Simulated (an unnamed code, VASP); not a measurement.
# Te2Mo in two plane-wave programs, part 2 of 2

Aim: how closely do two programs agree when they are given the same cell, functional and k mesh? Of the first pair: The structure shown is the start of the unnamed-code relaxation below; VASP solves that cell, so the two are compared at the walk's first step.

VASP 6.6.1 and the unnamed code.

So far: Set-up; the unnamed code: relaxation, PBE; VASP: single point, PBE, start cell, pair 1.

**3. VASP: single point, PBE, start cell, pair 1 (continued)**

Level of this step: PBE, no spin polarisation; plane waves and PAW (Te, Mo_sv) (VASP).

Numbers of over 12 decimals in the logs are rounded to 6 here.

OUTCAR, selected parts (step 3):

```text
ion  position               nearest neighbor table
   1  0.333  0.667  0.370-   3 2.74   3 2.74   3 2.74   2 3.58
   2  0.333  0.667  0.254-   3 2.74   3 2.74   3 2.74   1 3.58
   3  0.000  0.000  0.312-   1 2.74   1 2.74   1 2.74   2 2.74   2 2.74   2 2.74

  LATTYP: Found a hexagonal cell.
 ALAT       =     3.5941660000
 C/A-ratio  =     8.6137532323

 Subroutine GETGRP returns: Found  6 space group operations
 (whereof  6 operations were pure point group operations)

The static configuration has the point symmetry C_3v.

 Found      8 irreducible k-points:

   k-points           NKPTS =      8   k-points in BZ     NKDIM =      8   number of bands    NBANDS=     19

   dimension x,y,z NGX =    24 NGY =   24 NGZ =  210
   dimension x,y,z NGXF=    48 NGYF=   48 NGZF=  420

   ENCUT  =  400.0 eV  29.40 Ry    5.42 a.u.   5.86  5.86 50.49*2*pi/ulx,y,z

   NELECT =      26.0000    total number of electrons

 k-points in reciprocal lattice and weights: Automatic mesh
   0.00000000  0.00000000  0.00000000       0.020
   0.14285714 -0.00000000  0.00000000       0.122
   0.28571429  0.00000000  0.00000000       0.122
   0.42857143 -0.00000000  0.00000000       0.122
   0.14285714  0.14285714  0.00000000       0.122
   0.28571429  0.14285714  0.00000000       0.245
   0.42857143  0.14285714  0.00000000       0.122
   0.28571429  0.28571429  0.00000000       0.122

 dipolmoment           0.000000      0.000000      0.000148 electrons x Angstroem

 average (electrostatic) potential at core
       1 -96.2381       2 -96.2396       3 -83.6068

 E-fermi :  -1.6330

 k-point     1 :       0.0000    0.0000    0.0000
  band No.  band energies     occupation
    ...
      9      -3.8504      2.00000
     10      -3.6807      2.00000
     11      -3.0707      2.00000
     12      -3.0707      2.00000
     13      -2.4656      2.00000
     14       0.8106      0.00000
     15       0.8106      0.00000
     16       1.0961      0.00000
     17       1.0961      0.00000
     18       2.1018      0.00000
    ...

 k-point     2 :       0.1429   -0.0000    0.0000
  band No.  band energies     occupation
    ...
      9      -4.2225      2.00000
     10      -3.6388      2.00000
     11      -3.3962      2.00000
     12      -2.8767      2.00000
     13      -2.5452      2.00000
     14       0.0183      0.00000
     15       0.0733      0.00000
     16       0.5900      0.00000
     17       1.0321      0.00000
     18       2.4868      0.00000
    ...

 k-point     3 :       0.2857    0.0000    0.0000
  band No.  band energies     occupation
    ...
      9      -5.2624      2.00000
     10      -3.9864      2.00000
     11      -3.3159      2.00000
     12      -3.1136      2.00000
     13      -2.9495      2.00000
     14      -0.6480      0.00000
     15      -0.2476      0.00000
     16       0.2134      0.00000
     17       1.3408      0.00000
     18       3.2128      0.00000
    ...

  Total       -0.7823638     -0.7823638      0.1247219      0.0000000      0.0000000     -0.0000000
  in kB       -3.6191108     -3.6191106      0.5769471      0.0000000      0.0000000     -0.0000000
  external PRESSURE =      -2.2204248 kB  Pullay stress =       0.0000000 kB

  energy-cutoff  :      400.00
  volume of cell :      346.35
      direct lattice vectors                 reciprocal lattice vectors
     3.594166000  0.000000000  0.000000000     0.278228663  0.160635397  0.000000000
    -1.797083000  3.112639000  0.000000000     0.000000000  0.321270793  0.000000000
     0.000000000  0.000000000 30.959259000     0.000000000  0.000000000  0.032300515

 POSITION                                       TOTAL-FORCE (eV/Angst)
 -----------------------------------------------------------------------------------
     -0.00000      2.07509     11.44363         0.000000      0.000000      0.075008
     -0.00000      2.07509      7.86400        -0.000000     -0.000000     -0.055871
      0.00000      0.00000      9.65474         0.000000     -0.000000     -0.019137
 -----------------------------------------------------------------------------------
    total drift:                                0.000000      0.000347      0.000061

  FREE ENERGIE OF THE ION-ELECTRON SYSTEM (eV)
  ---------------------------------------------------
  free  energy   TOTEN  =       -18.0133321968 eV

  energy  without entropy=      -18.0133314448  energy(sigma->0) =      -18.01333182

 vacuum level on the upper side and lower side of the slab         2.794         2.792

 total charge
# of ion       s       p       d       tot
------------------------------------------
    1        1.383   1.972   0.057   3.412
    2        1.383   1.972   0.057   3.411
    3        2.250   6.139   3.946  12.335
--------------------------------------------------
tot          5.016  10.082   4.059  19.158

[... 3 further parts left out ...]
```

This run has no spin polarisation, so a moment on Mo, if there is one, isn't seen. The gap is read on the k-mesh alone, so it is an upper bound where the band edges lie off the mesh.

**4. Side by side**

Known differences besides the potentials themselves: the unnamed code cuts the interaction across the vacuum, VASP repeats the sheet with a dipole correction (LDIPOL); the data sets hold 46 valence electrons in the unnamed code (on its default PAW (the set named soft_2) files) and 26 in VASP; the cutoff is 420 eV in the unnamed code and 400 eV in VASP. Total energies have different zeros and are not compared.

Forces (eV/Å; atoms numbered as in POSCAR):

| atom | unnamed code x, y, z | VASP x, y, z |
| --- | --- | --- |
| Te1 | 0.000, 0.000, 0.060 | 0.000, 0.000, 0.075 |
| Te2 | 0.000, 0.000, -0.041 | 0.000, 0.000, -0.056 |
| Mo3 | 0.000, 0.000, -0.019 | 0.000, 0.000, -0.019 |

The forces differ by 7.0 meV/Å r.m.s., which is 22.2 % of the r.m.s. force of 0.032 eV/Å (both taken over all components). Where the cell holds vacuum, a pressure given here is an average over it and none of the material.

**5. The unnamed code: relaxation, PBE**

This run makes the geometry at which the two programs are then compared.

The structure compared here is the end of the unnamed-code relaxation.

This is the run of step 2 again, met here at its other cell.

**6. VASP: single point, PBE, relaxed cell, pair 2**

The same cell, functional, mesh and smearing now go to VASP, with its own data sets.

INCAR

```
SYSTEM = Te2Mo
PREC = Accurate
ENCUT = 400
EDIFF = 1E-06
NELM = 120
ISMEAR = -1
SIGMA = 0.05
LREAL = .FALSE.
ALGO = Normal
GGA = PE
NBANDS = 19
LASPH = .TRUE.
LORBIT = 11
LWAVE = .FALSE.
LCHARG = .FALSE.
ISIF = 2
LDIPOL = .TRUE.
IDIPOL = 3
DIPOL = 0.5 0.5 0.312
LVHAR = .TRUE.
GGA_COMPAT = .FALSE.
EFERMI = MIDGAP
NELMDL = -8
KPAR = 2
```

POSCAR

```
Te2Mo
1.0
    3.5548554621     -0.0000000029      0.0000000000
   -1.7774277286      3.0785951384      0.0000000000
    0.0000000000      0.0000000000     30.9592587848
Te Mo
2 1
Direct
    0.3333333333      0.6666666667      0.3702311764
    0.3333333333      0.6666666667      0.2534363756
    0.0000000000      0.0000000000      0.3118318271
```

KPOINTS

```
Automatic mesh
0
Gamma
7 7 1
0 0 0
```

PAW data sets: Te and Mo_sv (PBE family, release 64).

Command:

```sh
> mpirun -np 2 vasp_std
```

What it wrote:

```text
[... set-up lines as in an earlier step ...]
 entering main loop
       N       E                     dE             d eps       ncg     rms          rms(c)
DAV:   1     0.120023923539E+03    0.12002E+03   -0.11019E+04   432   0.806E+02
DAV:   2    -0.815564450877E+01   -0.12818E+03   -0.12580E+03   414   0.178E+02
DAV:   3    -0.184872912146E+02   -0.10332E+02   -0.10274E+02   440   0.446E+01
DAV:   4    -0.187028529964E+02   -0.21556E+00   -0.21501E+00   447   0.680E+00
[...]
DAV:  23    -0.180222825553E+02   -0.69067E-05   -0.16084E-07   277   0.106E-03    0.233E-04
DAV:  24    -0.180222857510E+02   -0.31958E-05   -0.65978E-08   242   0.696E-04    0.249E-04
DAV:  25    -0.180222864938E+02   -0.74275E-06   -0.62837E-09   194   0.333E-04
   1 F= -.18022286E+02 E0= -.18022286E+02  d E =-.438437E-06
```

OUTCAR, selected parts (step 6):

```text
  Total       -0.0938179     -0.0938179     -0.0565363      0.0000000     -0.0000000      0.0000000
  in kB       -0.4436406     -0.4436406     -0.2673456      0.0000000     -0.0000000      0.0000000
  external PRESSURE =      -0.3848756 kB  Pullay stress =       0.0000000 kB

 POSITION                                       TOTAL-FORCE (eV/Angst)
 -----------------------------------------------------------------------------------
      0.00000      2.05240     11.46208        -0.000000      0.000000      0.014463
      0.00000      2.05240      7.84620        -0.000000      0.000000     -0.014463
      0.00000      0.00000      9.65408         0.000000     -0.000000     -0.000000
 -----------------------------------------------------------------------------------
    total drift:                                0.000000     -0.000000     -0.075535

  FREE ENERGIE OF THE ION-ELECTRON SYSTEM (eV)
  ---------------------------------------------------
  free  energy   TOTEN  =       -18.0222864938 eV

  energy  without entropy=      -18.0222860554  energy(sigma->0) =      -18.02228627

[... 1 part as in an earlier step ...]

[... 2 further parts left out ...]
[key lines of the parts left out:]
E-fermi :  -1.4835
```

**7. Comparison**

What differs besides the data sets and the points named for the pairs above, as far as they apply: the data sets hold 46 valence electrons in the unnamed code (on its default PAW (the set named soft_2) files) and 26 in VASP. Total energies have different zeros and are not compared.

The two programs side by side:

```
              quantity  unnamed  VASP  difference
gap on the k mesh (eV)   1.392  1.393      -0.002
```

The largest component of a force difference here is 15 meV/Å. A gap on the mesh is an upper bound, since the band edges may lie between its points. Where the cell holds vacuum, a pressure given here is an average over it and none of the material.

**8. What came out**

- r.m.s. force difference (single point, PBE, start cell, pair 1): 7.0 meV/Å
- difference in gap on the k mesh (single point, PBE, relaxed cell, pair 2): -0.0017 eV
- r.m.s. force difference (single point, PBE, relaxed cell, pair 2): 6.7 meV/Å

What this shows: The r.m.s. force difference is 7.0 meV/Å (single point, PBE, start cell, pair 1), within the 12 meV/Å picked in this series as the mark of a large difference. The data sets hold unlike numbers of valence electrons (46 in the unnamed code and 26 in VASP), so part of the differences may come from the potentials. 2 further pairs of this series are not shown here. Such differences can come from data sets, numerical settings and the points named under the comparisons, not from the functional's error against experiment.

[Lines on the potential files, build, host, timing and source positions are cut from VASP's logs without a mark.]

[Logs are printed without paths, hosts, clocks, repeated set-up lines and the standing remarks that a program may print on its own settings, such as how far it seeks lower states.]

[Hosts, paths, dates, database ids (printed as entryN), source tags and the programs' standing remarks are cut or masked in the printed files.]

[VASP runs that did not converge can be left out without a line of their own.]
